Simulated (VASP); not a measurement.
# K3Ce4S8 (a cell with a defect) in VASP: single point with PBE

Aim: the single point of K3Ce4S8 (a cell with a defect) with PBE.

Program: VASP 6.6.1. These are calculated values, not measurements. Logs are shortened: lines on timing, memory, paths and dates and some standing lists are left out, and cuts for length are marked.

### 1 The cell of the first run

The cell holds a defect, 15 atoms: a = 8.984 Å, b = 8.984 Å, c = 8.984 Å, α = 57.49°, β = 57.49°, γ = 57.49°.

### 2 Single point, PBE

The input, INCAR:

```
SYSTEM = K3Ce4S8
PREC = Accurate
ENCUT = 400
EDIFF = 1E-6
ISMEAR = -1
SIGMA = 0.05
LREAL = .False.
LASPH = .True.
NELM = 200
ALGO = Normal
ISIF = 2
LWAVE = .False.
LCHARG = .False.
GGA = PE
NELECT = 124.0
NBANDS = 74
GGA_COMPAT = .False.
LMAXMIX = 6
```

The input, KPOINTS:

```
regular mesh
0
Gamma
  1 1 1
  0 0 0
```

The input, POSCAR:

```
K3Ce4S8
1.0
   -4.3205540000     -2.4944730000      7.4715780000
    4.3205540000     -2.4944730000      7.4715780000
    0.0000000000      4.9889460000      7.4715780000
K Ce S
3 4 8
Direct
    0.4734472468      0.4934909727      0.5199096726
    0.2093961863     -0.0974626100      0.4132566847
    0.0704696604      0.4802782173      0.0459667655
   -0.0291554104      0.0201901133     -0.0110170949
    0.5341071104      0.4324071895      0.0255652848
    0.5143423740     -0.0131594232      0.5538819900
   -0.0035959549      0.5470973126      0.5098370402
    0.2827142774      0.2616521636      0.3367459558
    0.7095754461      0.6819632464      0.7704945487
    0.7118469155      0.7623034079      0.3142804472
    0.2006325277      0.2700680677      0.7686092265
    0.7171155916      0.2621044981      0.7791902488
    0.2274994852      0.7450025647      0.2191605413
    0.2481586551      0.7772574698      0.8222123145
    0.7614481928      0.1708294898      0.2616066615
```

Potentials or basis: VASP PAW PBE potentials, release 64 (K_sv, Ce, S).

Command:

```console
$ cat potpaw_PBE.64/K_sv/POTCAR potpaw_PBE.64/Ce/POTCAR potpaw_PBE.64/S/POTCAR > POTCAR
$ mpirun -np 1 vasp_gam > vasp.out
```

OUTCAR:

```text
SYSTEM = K3Ce4S8
   PREC = Accurate
   ENCUT = 400
   EDIFF = 1E-6
   ISMEAR = -1
   LREAL = .False.
   LASPH = .True.
   NELM = 200
   ISIF = 2
   GGA = PE
   NELECT = 124.0

 ion  position               nearest neighbor table
   1  0.473  0.493  0.520-   2 3.06  11 3.10  12 3.15  10 3.22
   2  0.209  0.903  0.413-  13 2.68   1 3.06   8 3.28
   3  0.070  0.480  0.046-  14 3.01   8 3.18  11 3.27
   4  0.971  0.020  0.989-  14 2.62  15 2.69  12 2.89
   5  0.534  0.432  0.026-  12 2.64   9 2.68   8 2.76  15 2.89
   6  0.514  0.987  0.554-   9 2.67  15 2.75   8 2.81  10 2.93  14 2.97
   7  0.996  0.547  0.510-   9 2.61  13 2.73  11 2.90   8 2.92
   8  0.283  0.262  0.337-   5 2.76   6 2.81   7 2.92   3 3.18   2 3.28
   9  0.710  0.682  0.770-   7 2.61   6 2.67   5 2.68
  10  0.712  0.762  0.314-   6 2.93   1 3.22
  11  0.201  0.270  0.769-   7 2.90   1 3.10   3 3.27
  12  0.717  0.262  0.779-   5 2.64   4 2.89   1 3.15
  13  0.227  0.745  0.219-   2 2.68   7 2.73
  14  0.248  0.777  0.822-   4 2.62   6 2.97   3 3.01
  15  0.761  0.171  0.262-   4 2.69   6 2.75   5 2.89

  LATTYP: Found a trigonal (rhomboedric) cell.
 ALAT       =     8.9841004127
 COS(alpha) =     0.5374489447

  Lattice vectors:

 A1 = (  -4.3205540000,  -2.4944730000,   7.4715780000)
 A2 = (   4.3205540000,  -2.4944730000,   7.4715780000)
 A3 = (   0.0000000000,   4.9889460000,   7.4715780000)

Analysis of symmetry for initial positions (statically):
=====================================================================
 Subroutine PRICEL returns:
 Original cell was already a primitive cell.

 Routine SETGRP: Setting up the symmetry group for a
 trigonal (rhombohedral) supercell.

 Subroutine GETGRP returns: Found  1 space group operations
 (whereof  1 operations were pure point group operations)
 out of a pool of 12 trial point group operations.

The static configuration has the point symmetry C_1 .

Analysis of symmetry for dynamics (positions and initial velocities):
=====================================================================
 Subroutine PRICEL returns:
 Original cell was already a primitive cell.

 Routine SETGRP: Setting up the symmetry group for a
 trigonal (rhombohedral) supercell.

 Subroutine GETGRP returns: Found  1 space group operations
 (whereof  1 operations were pure point group operations)
 out of a pool of 12 trial point group operations.

The dynamic configuration has the point symmetry C_1 .

 Subroutine INISYM returns: Found  1 space group operations
 (whereof  1 operations are pure point group operations),
 and found     1 'primitive' translations

----------------------------------------------------------------------------------------

                                     Primitive cell

  volume of cell :     483.1498

  direct lattice vectors                    reciprocal lattice vectors
    -4.320554000 -2.494473000  7.471578000    -0.115725900 -0.066814380  0.044613512
     4.320554000 -2.494473000  7.471578000     0.115725900 -0.066814380  0.044613512
     0.000000000  4.988946000  7.471578000     0.000000000  0.133628760  0.044613512

  length of vectors
     8.984100413  8.984100413  8.984100400     0.140879419  0.140879419  0.140879420

  position of ions in fractional coordinates (direct lattice)
     0.473447247  0.493490973  0.519909673
     0.209396186  0.902537390  0.413256685
     0.070469660  0.480278217  0.045966765
     0.970844590  0.020190113  0.988982905
     0.534107110  0.432407189  0.025565285
     0.514342374  0.986840577  0.553881990
     0.996404045  0.547097313  0.509837040
     0.282714277  0.261652164  0.336745956
     0.709575446  0.681963246  0.770494549
     0.711846915  0.762303408  0.314280447
     0.200632528  0.270068068  0.768609226
     0.717115592  0.262104498  0.779190249
     0.227499485  0.745002565  0.219160541
     0.248158655  0.777257470  0.822212314
     0.761448193  0.170829490  0.261606661

  ion indices of the primitive-cell ions
   primitive index   ion index
                 1           1
                 2           2
                 3           3
                 4           4
                 5           5
                 6           6
                 7           7
                 8           8
                 9           9
                10          10
                11          11
                12          12
                13          13
                14          14
                15          15

----------------------------------------------------------------------------------------

 KPOINTS: regular mesh

Automatic generation of k-mesh.
 Grid dimensions read from file:
 generate k-points for:    1    1    1

 Generating k-lattice:

  Cartesian coordinates                     Fractional coordinates (reciprocal lattice)
    -0.115725900 -0.066814380  0.044613512     1.000000000 -0.000000000  0.000000000
     0.115725900 -0.066814380  0.044613512    -0.000000000  1.000000000  0.000000000
     0.000000000  0.133628760  0.044613512     0.000000000  0.000000000  1.000000000

  Length of vectors
     0.140879419  0.140879419  0.140879420

  Shift w.r.t. Gamma in fractional coordinates (k-lattice)
     0.000000000  0.000000000  0.000000000

 Subroutine IBZKPT returns following result:
 ===========================================

 Found      1 irreducible k-points:

 Following reciprocal coordinates:
            Coordinates               Weight
  0.000000  0.000000  0.000000      1.000000
   k-points           NKPTS =      1   k-points in BZ     NKDIM =      1   number of bands    NBANDS=     74
   number of dos      NEDOS =    301   number of ions     NIONS =     15
   total plane-waves  NPLWV = 216000
   dimension x,y,z NGX =    60 NGY =   60 NGZ =   60
   dimension x,y,z NGXF=   120 NGYF=  120 NGZF=  120
   ions per type =               3   4   8
   NGX,Y,Z   is equivalent  to a cutoff of  11.10, 11.10, 11.10 a.u.
   NGXF,Y,Z  is equivalent  to a cutoff of  22.21, 22.21, 22.21 a.u.
 SYSTEM =  K3Ce4S8
   PREC   = accura    normal or accurate (medium, high low for compatibility)
   ISTART =      0    job   : 0-new  1-cont  2-samecut
   ICHARG =      2    charge: 1-file 2-atom 10-const
   ISPIN  =      1    spin polarized calculation?
   LNONCOLLINEAR =      F non collinear calculations
   LSORBIT =      F    spin-orbit coupling
   LASPH  =      T    aspherical Exc in radial PAW
   ENCUT  =  400.0 eV  29.40 Ry    5.42 a.u.  14.65 14.65 14.65*2*pi/ulx,y,z
   NELM   =    200;   NELMIN=  2; NELMDL= -5     # of ELM steps
   EDIFF  = 0.1E-05   stopping-criterion for ELM
   LREAL  =      F    real-space projection
   EDIFFG = 0.1E-04   stopping-criterion for IOM
   NSW    =      0    number of steps for IOM
   IBRION =     -1    ionic relax: 0-MD 1-quasi-New 2-CG
   NFREE  =      0    steps in history (QN), initial steepest desc. (CG)
   ISIF   =      2    stress and relaxation
   ISYM   =      2    0-nonsym 1-usesym 2-fastsym
   POTIM  = 0.5000    time-step for ionic-motion
   TEBEG  =    0.0;   TEEND  =   0.0 temperature during run
   PSTRESS=    0.0 pullay stress
   NELECT =     124.0000    total number of electrons
   NUPDOWN=      -1.0000    fix difference up-down
   EMIN   =  10.00;   EMAX   =-10.00  energy-range for DOS
   EFERMI =   0.00;   METHOD = LEGACY
   ISMEAR =    -1;   SIGMA  =   0.05  broadening in eV -4-tet -1-fermi 0-gaus
   EFERMI_NEDOS =   21; number of points for ismear=-14 and -15
   IALGO  =     38    algorithm
   IMIX   =      4    mixing-type and parameters
     AMIX     =   0.40;   BMIX     =  1.00
     AMIX_MAG =   1.60;   BMIX_MAG =  1.00
  volume/ion in A,a.u.               =      32.21       217.36
  Fermi-wavevector in a.u.,A,eV,Ry     =   1.040371  1.966016 14.726554  1.082371
  Thomas-Fermi vector in A             =   2.174943
   LORBIT       =      0    0 simple, 1 ext, 2 COOP (PROOUT), +10 PAW based schemes
   GGA     = PE    functional components
   LHFCALC =     F    Hartree Fock is set to
   AEXX    =    0.0000 exact exchange contribution
   IVDW    =     0    specifies the selected vdW correction
   LEPSILON=     F    determine dielectric tensor
   LRPA    =     F    only Hartree local field effects (RPA)
 non-spin polarized calculation
  energy-cutoff  :      400.00
  volume of cell :      483.15
 maximum number of plane-waves:      4411
 NGX is ok and might be reduce to    60
   NGX = 29   NGY = 29   NGZ = 29

 number of electron     124.0000004 magnetization

 Free energy of the ion-electron system (eV)
  ---------------------------------------------------
  ext. energy  EPLUGINS =         0.00000000
  ---------------------------------------------------
  free energy    TOTEN  =       -78.63304035 eV

  energy without entropy =      -78.15028504  energy(sigma->0) =      -78.39166270

 E-fermi :   4.0946     XC(G=0):  -8.1218

 val. band max:        1.6655267912   @ k =   0.0000   0.0000   0.0000
 cond. band min:       4.1070073027   @ k =   0.0000   0.0000   0.0000
 fundamental gap:      2.4414805115
 Fermi energy:         4.0946220629

 k-point     1 :       0.0000    0.0000    0.0000
  band No.  band energies     occupation
      1     -31.1758      2.00000
      2     -31.1412      2.00000
      3     -31.1228      2.00000
      4     -31.0900      2.00000
      5     -28.0279      2.00000
      6     -27.9237      2.00000
      7     -27.9144      2.00000
      8     -14.7226      2.00000
      9     -14.6218      2.00000
     10     -14.3565      2.00000
     11     -14.2470      2.00000
     12     -14.1797      2.00000
     13     -14.1635      2.00000
     14     -14.1320      2.00000
     15     -14.0892      2.00000
     16     -14.0407      2.00000
     17     -13.9690      2.00000
     18     -13.9554      2.00000
     19     -13.8518      2.00000
     20     -11.9487      2.00000
     21     -11.5930      2.00000
     22     -11.5497      2.00000
     23     -11.4845      2.00000
     24     -11.4596      2.00000
     25     -11.4358      2.00000
     26     -11.3890      2.00000
     27     -11.3640      2.00000
     28     -11.2453      2.00000
     29      -9.3248      2.00000
     30      -9.0507      2.00000
     31      -8.5423      2.00000
     32      -8.4622      2.00000
     33      -8.2323      2.00000
     34      -8.1524      2.00000
     35      -8.0696      2.00000
     36      -8.0162      2.00000
     37      -0.9437      2.00000
     38      -0.8517      2.00000
     39      -0.6907      2.00000
     40      -0.5518      2.00000
     41      -0.3318      2.00000
     42      -0.0063      2.00000
     43       0.0914      2.00000
     44       0.3455      2.00000
     45       0.4626      2.00000
     46       0.5011      2.00000
     47       0.6024      2.00000
     48       0.6891      2.00000
     49       0.7655      2.00000
     50       0.8920      2.00000
     51       0.9779      2.00000
     52       1.0213      2.00000
     53       1.1252      2.00000
     54       1.1829      2.00000
     55       1.2101      2.00000
     56       1.2800      2.00000
     57       1.4305      2.00000
     58       1.4995      2.00000
     59       1.5856      2.00000
     60       1.6655      2.00000
     61       4.1070      0.87678
     62       4.1297      0.66315
     63       4.1329      0.63463
     64       4.1635      0.40284
     65       4.1720      0.35064
     66       4.1889      0.26360
     67       4.2004      0.21520
     68       4.2110      0.17766
     69       4.2293      0.12676
     70       4.2553      0.07735
     71       4.2614      0.06869
     72       4.2665      0.06225
     73       4.2799      0.04801
     74       4.2999      0.03244

------------------------ aborting loop because EDIFF is reached ----------------------------------------

  FORCE on cell =-STRESS in cart. coord.  units (eV):
  Direction    XX          YY          ZZ          XY          YZ          ZX
  --------------------------------------------------------------------------------------
  -------------------------------------------------------------------------------------
  Total        5.8036753      5.0635190     11.5246371      0.5558067      0.9760487      4.0275369
  in kB       19.2456180     16.7911792     38.2169489      1.8431155      3.2366836     13.3557501
  external PRESSURE =      24.7512487 kB  Pullay stress =       0.0000000 kB

 VOLUME and BASIS-vectors are now :
 -----------------------------------------------------------------------------
  energy-cutoff  :      400.00
  volume of cell :      483.15
      direct lattice vectors                 reciprocal lattice vectors
    -4.320554000 -2.494473000  7.471578000    -0.115725900 -0.066814380  0.044613512
     4.320554000 -2.494473000  7.471578000     0.115725900 -0.066814380  0.044613512
     0.000000000  4.988946000  7.471578000     0.000000000  0.133628760  0.044613512

 POSITION                                       TOTAL-FORCE (eV/Angst)
 -----------------------------------------------------------------------------------
      0.08660      0.18180     11.10910        -0.708874     -0.124081      0.177933
      2.99475     -0.71197     11.39558         1.080689     -0.070177      1.457751
      1.77060     -1.14450      4.45840         0.181785      0.321036     -0.524914
     -4.10735      2.46187     14.79386         0.184008      0.034457      0.169537
     -0.43940     -2.28340      7.41240         0.822793      0.381542      0.178939
      2.04145     -0.98137     15.35458         0.579911     -0.145238     -0.577959
     -1.94125     -1.30667     15.34168        -0.936970     -0.264757     -1.311588
     -0.09100      0.32210      6.58330         0.307506      0.248936     -0.679973
     -0.11930      0.37280     16.15380         0.152349      0.154756      1.618423
      0.21800     -2.10930     13.36240        -0.254556     -0.139769      0.697840
      0.30000      2.66040      9.25960        -0.043997      0.136576     -0.426954
     -1.96590      1.44470     13.13810        -0.597621     -0.059884      0.204523
      2.23590     -1.33250      8.90360        -0.450830      0.268483     -0.937252
      2.28600      1.54410     13.80470        -1.008737     -0.768191     -0.918602
     -2.55180     -1.02040      8.92020         0.692544      0.026311      0.872297
 -----------------------------------------------------------------------------------
    total drift:                               -0.000479     -0.000187      0.000152

  FREE ENERGIE OF THE ION-ELECTRON SYSTEM (eV)
  ---------------------------------------------------
  free  energy   TOTEN  =       -78.6330403484 eV

  energy  without entropy=      -78.1502850423  energy(sigma->0) =      -78.39166270
```

Wall time 8.6 min (1 thread of Intel Xeon 8481C, shared host); peak memory 0.49 GiB.

What came out:

* Free energy: -78.6330 eV
* Largest force: 1.816 eV/Å

Forces in eV/Å, atoms in the order of the input:
```
K   -0.709 -0.124  0.178
K    1.081 -0.070  1.458
K    0.182  0.321 -0.525
Ce   0.184  0.034  0.170
Ce   0.823  0.382  0.179
Ce   0.580 -0.145 -0.578
Ce  -0.937 -0.265 -1.312
S    0.308  0.249 -0.680
S    0.152  0.155  1.618
S   -0.255 -0.140  0.698
S   -0.044  0.137 -0.427
S   -0.598 -0.060  0.205
S   -0.451  0.268 -0.937
S   -1.009 -0.768 -0.919
S    0.693  0.026  0.872
```

Levels at points of the mesh, in eV from the Fermi level:
```csv
k point,band 56,band 57,band 58,band 59,band 60,band 61,band 62,band 63,band 64,band 65
"(0.00, 0.00, 0.00)",-2.81,-2.66,-2.60,-2.51,-2.43,0.01,0.04,0.04,0.07,0.08
```

Caveat: the k points lie up to 0.89 Å⁻¹ apart, too coarse for converged energies, forces and pressures; the cell carries a net charge on a neutralising background, which shifts energy and pressure; the cell is charged against a uniform background, so pressure and absolute levels hang on convention; the highest band isn't always empty, so the run may have too few bands; spin-orbit coupling is left out, which moves the levels of the heavy elements; the run has no spin polarisation; semilocal functionals describe open f shells poorly, which spoils levels, moments and volumes.

Follow-up:

The output of the VASP run above holds a warning:

```
Your highest band is occupied at some k-points! Unless you are
performing a calculation for an insulator or semiconductor, without
unoccupied bands, you have included TOO FEW BANDS!! Please increase
the parameter NBANDS in file INCAR to ensure that the highest band
is unoccupied at all k-points. It is always recommended to include
a few unoccupied bands to accelerate the convergence of
molecular-dynamics runs (even for insulators or semiconductors),
since the presence of unoccupied bands improves wavefunction
prediction and helps to suppress 'band-crossings'.
```

With 74 bands the highest one wasn't always empty. A run without an empty band can't tell whether further states should be occupied, and if they should, its results are off.

The run was repeated with this line in the INCAR, and nothing else changed:

```
NBANDS = 104
```

The warning no longer appears.

|  | first run | second run |
| --- | --- | --- |
| energy per atom, σ → 0 (eV) | -5.2261 | -5.2257 |
| pressure (GPa) | 2.48 | 2.48 |
| largest force on an atom (eV/Å) | 1.816 | 1.816 |

Here the values hardly move, which could only be known by checking.

Both runs used VASP 6.6.1, the later one in a build with local bug fixes. The second took 177 s on one core of an Intel Xeon Platinum 8259CL, on a shared host.
